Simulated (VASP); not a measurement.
# GaN (Fm-3m) in VASP: G0W0 quasiparticle levels with LDA

Aim: the G0W0 quasiparticle levels of GaN with LDA.

Program: VASP 6.6.1. These are calculated values, not measurements. Logs are shortened: lines on timing, memory, paths and dates and some standing lists are left out, and cuts for length are marked.

## (1) The cell of the first run

It takes space group Fm-3m (No. 225, cubic). Conventional cell: a = 4.217 Å, b = 4.217 Å, c = 4.217 Å, α = 90.00°, β = 90.00°, γ = 90.00°. Within 2.8 Å of Ga (site symmetry m-3m) lie 6 N at 2.11 Å. N (site symmetry m-3m) has 6 Ga at 2.11 Å within 2.8 Å.

## (2) G0W0 quasiparticle levels, LDA

POSCAR

```
GaN
1.0
    0.0000000000      2.1085152343      2.1085152343
    2.1085152343      0.0000000000      2.1085152343
    2.1085152343      2.1085152343      0.0000000000
Ga N
1 1
Direct
    0.0000000000      0.0000000000      0.0000000000
    0.5000000000      0.5000000000      0.5000000000
```

INCAR.step1

```
PREC = Accurate
ENCUT = 500
EDIFF = 1E-8
ISMEAR = 0
SIGMA = 0.01
LREAL = F
LASPH = T
NELM = 60
ALGO = Normal
LWAVE = T
LCHARG = F
```

INCAR.step2

```
PREC = Accurate
ENCUT = 500
EDIFF = 1E-8
ISMEAR = 0
SIGMA = 0.01
LREAL = F
LASPH = T
NELM = 1
ALGO = Exact
LWAVE = T
LCHARG = F
NBANDS = 58
LOPTICS = T
ISTART = 1
```

INCAR.step3

```
PREC = Accurate
ENCUT = 500
EDIFF = 1E-8
ISMEAR = 0
SIGMA = 0.01
LREAL = F
LASPH = T
ALGO = EVGW0
LWAVE = F
LCHARG = F
NELMGW = 1
NBANDS = 58
ENCUTGW = 60.0
NOMEGA = 48
PRECFOCK = Fast
ISTART = 1
NBANDSGW = 17
```

KPOINTS

```
Automatic mesh
0
Gamma
  6 6 6
```

Potentials or basis: VASP PAW LDA potentials, release 64 (Ga_d_GW, N_GW).

Run with:

```bash
cat potpaw_LDA.64/Ga_d_GW/POTCAR potpaw_LDA.64/N_GW/POTCAR > POTCAR
cp INCAR.step1 INCAR
mpirun -np 1 vasp_std > vasp.out
cp INCAR.step2 INCAR
mpirun -np 1 vasp_std > vasp.out
cp INCAR.step3 INCAR
mpirun -np 1 vasp_std > vasp.out
```

OUTCAR:

```text
PREC = Accurate
   ENCUT = 500
   EDIFF = 1E-8
   ISMEAR = 0
   LREAL = F
   LASPH = T
   NELMGW = 1
   ENCUTGW = 60.0
   PRECFOCK = Fast
   ISTART = 1

 ion  position               nearest neighbor table
   1  0.000  0.000  0.000-   2 2.11   2 2.11   2 2.11   2 2.11   2 2.11   2 2.11
   2  0.500  0.500  0.500-   1 2.11   1 2.11   1 2.11   1 2.11   1 2.11   1 2.11

  LATTYP: Found a face centered cubic cell.
 ALAT       =     4.2170304686

  Lattice vectors:

 A1 = (   0.0000000000,   2.1085152343,   2.1085152343)
 A2 = (   2.1085152343,   0.0000000000,   2.1085152343)
 A3 = (   2.1085152343,   2.1085152343,   0.0000000000)

Analysis of symmetry for initial positions (statically):
=====================================================================
 Subroutine PRICEL returns:
 Original cell was already a primitive cell.

 Routine SETGRP: Setting up the symmetry group for a
 face centered cubic supercell.

 Subroutine GETGRP returns: Found 48 space group operations
 (whereof 48 operations were pure point group operations)
 out of a pool of 48 trial point group operations.

The static configuration has the point symmetry O_h .

Analysis of symmetry for dynamics (positions and initial velocities):
=====================================================================
 Subroutine PRICEL returns:
 Original cell was already a primitive cell.

 Routine SETGRP: Setting up the symmetry group for a
 face centered cubic supercell.

 Subroutine GETGRP returns: Found 48 space group operations
 (whereof 48 operations were pure point group operations)
 out of a pool of 48 trial point group operations.

The dynamic configuration has the point symmetry O_h .

 Subroutine INISYM returns: Found 48 space group operations
 (whereof 48 operations are pure point group operations),
 and found     1 'primitive' translations

----------------------------------------------------------------------------------------

                                     Primitive cell

  volume of cell :      18.7482

  direct lattice vectors                    reciprocal lattice vectors
     0.000000000  2.108515234  2.108515234    -0.237133691  0.237133691  0.237133691
     2.108515234  0.000000000  2.108515234     0.237133691 -0.237133691  0.237133691
     2.108515234  2.108515234  0.000000000     0.237133691  0.237133691 -0.237133691

  length of vectors
     2.981890841  2.981890841  2.981890841     0.410727601  0.410727601  0.410727601

  position of ions in fractional coordinates (direct lattice)
     0.000000000  0.000000000  0.000000000
     0.500000000  0.500000000  0.500000000

  ion indices of the primitive-cell ions
   primitive index   ion index
                 1           1
                 2           2

----------------------------------------------------------------------------------------

 KPOINTS: Automatic mesh

Automatic generation of k-mesh.
 Grid dimensions read from file:
 generate k-points for:    6    6    6

 Generating k-lattice:

  Cartesian coordinates                     Fractional coordinates (reciprocal lattice)
    -0.039522282  0.039522282  0.039522282     0.166666667  0.000000000  0.000000000
     0.039522282 -0.039522282  0.039522282     0.000000000  0.166666667  0.000000000
     0.039522282  0.039522282 -0.039522282     0.000000000  0.000000000  0.166666667

  Length of vectors
     0.068454600  0.068454600  0.068454600

  Shift w.r.t. Gamma in fractional coordinates (k-lattice)
     0.000000000  0.000000000  0.000000000

 Subroutine IBZKPT returns following result:
 ===========================================

 Found     16 irreducible k-points:

 Following reciprocal coordinates:
            Coordinates               Weight
  0.000000  0.000000  0.000000      1.000000
  0.166667  0.000000  0.000000      8.000000
  0.333333  0.000000  0.000000      8.000000
  0.500000  0.000000  0.000000      4.000000
  0.166667  0.166667  0.000000      6.000000
  0.333333  0.166667  0.000000     24.000000
[... 8 lines left out ...]
 -0.333333  0.333333  0.166667     24.000000
 -0.333333  0.500000  0.166667     12.000000
   k-points           NKPTS =     16   k-points in BZ     NKDIM =    216   number of bands    NBANDS=     58
   number of dos      NEDOS =    301   number of ions     NIONS =      2
   total plane-waves  NPLWV =  13824
   dimension x,y,z NGX =    24 NGY =   24 NGZ =   24
   dimension x,y,z NGXF=    48 NGYF=   48 NGZF=   48
   ions per type =               1   1
   NGX,Y,Z   is equivalent  to a cutoff of  13.38, 13.38, 13.38 a.u.
   NGXF,Y,Z  is equivalent  to a cutoff of  26.76, 26.76, 26.76 a.u.
 SYSTEM =  unknown system
   PREC   = accura    normal or accurate (medium, high low for compatibility)
   ISTART =      1    job   : 0-new  1-cont  2-samecut
   ICHARG =      0    charge: 1-file 2-atom 10-const
   ISPIN  =      1    spin polarized calculation?
   LNONCOLLINEAR =      F non collinear calculations
   LSORBIT =      F    spin-orbit coupling
   LASPH  =      T    aspherical Exc in radial PAW
   ENCUT  =  500.0 eV  36.75 Ry    6.06 a.u.   5.44  5.44  5.44*2*pi/ulx,y,z
   NELM   =     60;   NELMIN=  2; NELMDL=  0     # of ELM steps
   EDIFF  = 0.1E-07   stopping-criterion for ELM
   LREAL  =      F    real-space projection
   EDIFFG = 0.1E-06   stopping-criterion for IOM
   NSW    =      0    number of steps for IOM
   IBRION =     -1    ionic relax: 0-MD 1-quasi-New 2-CG
   NFREE  =      0    steps in history (QN), initial steepest desc. (CG)
   ISIF   =      0    stress and relaxation
   ISYM   =      3    0-nonsym 1-usesym 2-fastsym
   POTIM  = 0.5000    time-step for ionic-motion
   TEBEG  =    0.0;   TEEND  =   0.0 temperature during run
   PSTRESS=    0.0 pullay stress
   NELECT =      18.0000    total number of electrons
   NUPDOWN=      -1.0000    fix difference up-down
   EMIN   =  10.00;   EMAX   =-10.00  energy-range for DOS
   EFERMI =   0.00;   METHOD = LEGACY
   ISMEAR =     0;   SIGMA  =   0.01  broadening in eV -4-tet -1-fermi 0-gaus
   EFERMI_NEDOS =   21; number of points for ismear=-14 and -15
   IALGO  =     38    algorithm
   IMIX   =      4    mixing-type and parameters
     AMIX     =   0.40;   BMIX     =  1.00
     AMIX_MAG =   1.60;   BMIX_MAG =  1.00
  volume/ion in A,a.u.               =       9.37        63.26
  Fermi-wavevector in a.u.,A,eV,Ry     =   1.615024  3.051952 35.488101  2.608302
  Thomas-Fermi vector in A             =   2.709838
   LORBIT       =      0    0 simple, 1 ext, 2 COOP (PROOUT), +10 PAW based schemes
   GGA     = CA    functional components
   LHFCALC =     T    Hartree Fock is set to
   PRECFOCK=fast      Normal, Fast or Accurate (Low or Medium for compatibility)
   ENCUT4O =  -1.0   cutoff for four orbital integrals eV
   NKREDX  =     1    reduce k-point grid by
   NKREDY  =     1    reduce k-point grid by
   NKREDZ  =     1    reduce k-point grid by
   AEXX    =    1.0000 exact exchange contribution
   HFSCREEN=    0.0000 screening length (either q_TF or 0.3 A-1)
   HFSCREENC=   0.0000 screening length for correlation (either q_TF or 0.3 A-1)
   ENCUTFOCK=  -1.0 apply spherical cutoff to Coloumb kernel
   IVDW    =     0    specifies the selected vdW correction
   LEPSILON=     F    determine dielectric tensor
   LRPA    =     F    only Hartree local field effects (RPA)
   LRPAFORCE           =     F    calculate RPA forces
   ENCUTGW             =  60.0    cutoff for response function in eV
   ENCUTGWSOFT         =  48.0    soft cutoff for Coulomb kernel in GW response function in eV
   ENCUTLF             =  -1.0    cutoff for local field effects
   NELMGW              =     1    number of iterations in solving QP/BSE equation
   NELMHF              =     1    number of iterations in the inner HF iteration
   NKREDLFX            =     1    NKREDLFY  =   1   NKREDLFZ  =   1
 non-spin polarized calculation
 Gauss-broadening in eV      SIGMA  =   0.01
  energy-cutoff  :      500.00
  volume of cell :       18.75
 maximum number of plane-waves:       531
 NGX is ok and might be reduce to    24
  NGX = 14; NGY = 14; NGZ = 14
   NGX = 11   NGY = 11   NGZ = 11
 maximum number of plane-waves:        22
 NGX is ok and might be reduce to    10

 QP shifts <psi_nk| G(iteration)W_0 |psi_nk>: iteration 1
 for sc-GW calculations column KS-energies equals QP-energies in previous step
 and V_xc(KS)=  KS-energies - (<T + V_ion + V_H > + <T+V_H+V_ion>^1  + <V_x>^1)

 k-point   1 :       0.0000    0.0000    0.0000
  band No.  KS-energies  QP-energies   sigma(KS)   V_xc(KS)     V^pw_x(r,r')   Z            occupation Imag(sigma)

      1      -9.7326     -10.4015     -15.5260     -14.5731     -24.2300       0.7018       2.0000       1.3739
      2      -6.6483     -10.3448     -26.8235     -21.8103     -34.9419       0.7374       2.0000       0.2200
      3      -6.6483     -10.3448     -26.8235     -21.8103     -34.9419       0.7374       2.0000       0.2200
      4      -6.6483     -10.3448     -26.8235     -21.8103     -34.9419       0.7374       2.0000       0.2200
      5      -6.5488     -10.3820     -27.1822     -22.0047     -35.4192       0.7404       2.0000       0.2765
      6      -6.5488     -10.3820     -27.1822     -22.0047     -35.4192       0.7404       2.0000       0.2765
[... 9 lines left out ...]
     16      23.1390      24.5337     -11.5810     -13.3914      -4.5875       0.7704       0.0000      -0.5291
     17      23.5348      24.0707      -9.1287      -9.8085      -2.5925       0.7883       0.0000      -0.3139

 k-point   2 :       0.1667    0.0000    0.0000
  band No.  KS-energies  QP-energies   sigma(KS)   V_xc(KS)     V^pw_x(r,r')   Z            occupation Imag(sigma)

      1      -9.1878      -9.8443     -15.6530     -14.7167     -24.2542       0.7012       2.0000       1.3051
      2      -6.6669     -10.3423     -26.7332     -21.7487     -34.8507       0.7374       2.0000       0.2259
      3      -6.6441     -10.3665     -26.8815     -21.8361     -35.0537       0.7378       2.0000       0.2456
      4      -6.6441     -10.3665     -26.8815     -21.8361     -35.0537       0.7378       2.0000       0.2456
      5      -6.5585     -10.3416     -27.0763     -21.9600     -35.2773       0.7394       2.0000       0.2565
      6      -6.5585     -10.3416     -27.0763     -21.9600     -35.2773       0.7394       2.0000       0.2565
[... 9 lines left out ...]
     16      23.9295      24.8029     -11.7383     -12.8307      -5.6868       0.7996       0.0000      -0.3738
     17      29.0636      29.8810     -10.4319     -11.4495      -3.6082       0.8033       0.0000      -0.7023

 k-point   3 :       0.3333    0.0000    0.0000
  band No.  KS-energies  QP-energies   sigma(KS)   V_xc(KS)     V^pw_x(r,r')   Z            occupation Imag(sigma)
[... 253 lines left out ...]
      1      -7.7919     -10.2587     -22.9388     -19.4744     -31.5764       0.7120       2.0000       0.5880
      2      -6.7154     -10.3512     -26.5476     -21.6126     -34.7131       0.7367       2.0000       0.2643
      3      -6.6234     -10.3343     -26.8425     -21.8116     -35.0660       0.7376       2.0000       0.2738
      4      -6.6169     -10.2787     -26.6915     -21.7271     -34.7999       0.7376       2.0000       0.2325
      5      -6.3950     -10.1694     -27.1937     -22.0951     -35.3269       0.7403       2.0000       0.2195
      6      -4.2634      -6.1800     -21.6865     -19.0854     -29.4933       0.7368       2.0000       0.5938
[... 9 lines left out ...]
     16      33.2721      34.4639     -10.9063     -12.3718      -3.7576       0.8132       0.0000      -1.0994
     17      34.9955      36.4162     -11.5692     -13.2747      -4.6339       0.8330       0.0000      -1.2145

 k-point  16 :      -0.3333    0.5000    0.1667
  band No.  KS-energies  QP-energies   sigma(KS)   V_xc(KS)     V^pw_x(r,r')   Z            occupation Imag(sigma)

      1      -8.0321     -10.4615     -22.8388     -19.4089     -31.5465       0.7083       2.0000       0.5960
      2      -6.7464     -10.3840     -26.5407     -21.6014     -34.6419       0.7365       2.0000       0.2304
      3      -6.5646     -10.3381     -27.0508     -21.9406     -35.3247       0.7384       2.0000       0.2906
      4      -6.5144     -10.2188     -26.8969     -21.8786     -35.0130       0.7382       2.0000       0.2279
      5      -6.3588     -10.1461     -27.2430     -22.1362     -35.3753       0.7416       2.0000       0.2171
      6      -3.5175      -5.5072     -22.3122     -19.6263     -30.0271       0.7408       2.0000       0.5383
[... 9 lines left out ...]
     16      34.7610      36.2726     -13.0366     -14.8335      -5.9667       0.8412       0.0000      -1.4747
     17      36.5875      38.3466     -12.8185     -14.9484      -5.0908       0.8259       0.0000      -1.7724
```

Wall time 2.2 min (1 thread of Intel Xeon 6975P-C (Granite Rapids), shared host); peak memory 0.3 GiB.

Results:

| Property | Result |
| --- | --- |
| Band gap on the k mesh, mean-field level | 0.44 eV, indirect (least direct gap 2.91 eV) |
| Quasiparticle gap | 1.40 eV |
| Least direct quasiparticle gap | 3.57 eV |

Caveat: the k points lie up to 0.43 Å⁻¹ apart; screening cutoff and mesh are small and nothing is extrapolated, so the quasiparticle values aren't converged. A k mesh can miss the band edges.

A second look at the settings:

There is a warning in the output of the VASP run above:

```
Automatic setting of frequency mesh for GW failed. Frequency mesh
properly not suitable for determining QP energies. Consider
increasing number of kpoints.
```

The frequency grid, with NOMEGA = 48 and OMEGAMAX left to VASP, is too coarse for a Kohn–Sham gap of 0.44 eV. The warning speaks of k-points, but it appears when OMEGAMAX/NOMEGA is more than about half the Kohn–Sham gap, and a denser frequency grid ends it on the same k mesh.

The run was repeated with these lines in the INCAR, all else as before:

```
NOMEGA = 160
OMEGAMAX = 30
```

The warning no longer appears. A third run, with NOMEGA = 256, tests whether that is enough.

|  | first run | second run | third run |
| --- | --- | --- | --- |
| quasiparticle gap (eV) | 1.40 | 1.42 | 1.42 |
| least direct quasiparticle gap (eV) | 3.57 | 3.56 | 3.56 |

Here the coarse grid did little harm: the three values of the gap lie within 0.02 eV, and those of the direct gap within 0.01 eV. That could only be known by checking. The k mesh, the bands and the response cutoff are unchanged, so this says nothing about their convergence.

All runs used VASP 6.6.1, the later ones in a build with local bug fixes that don't change this comparison. The second took 207 s on one core of an Intel Xeon Platinum 8259CL, on a shared host.
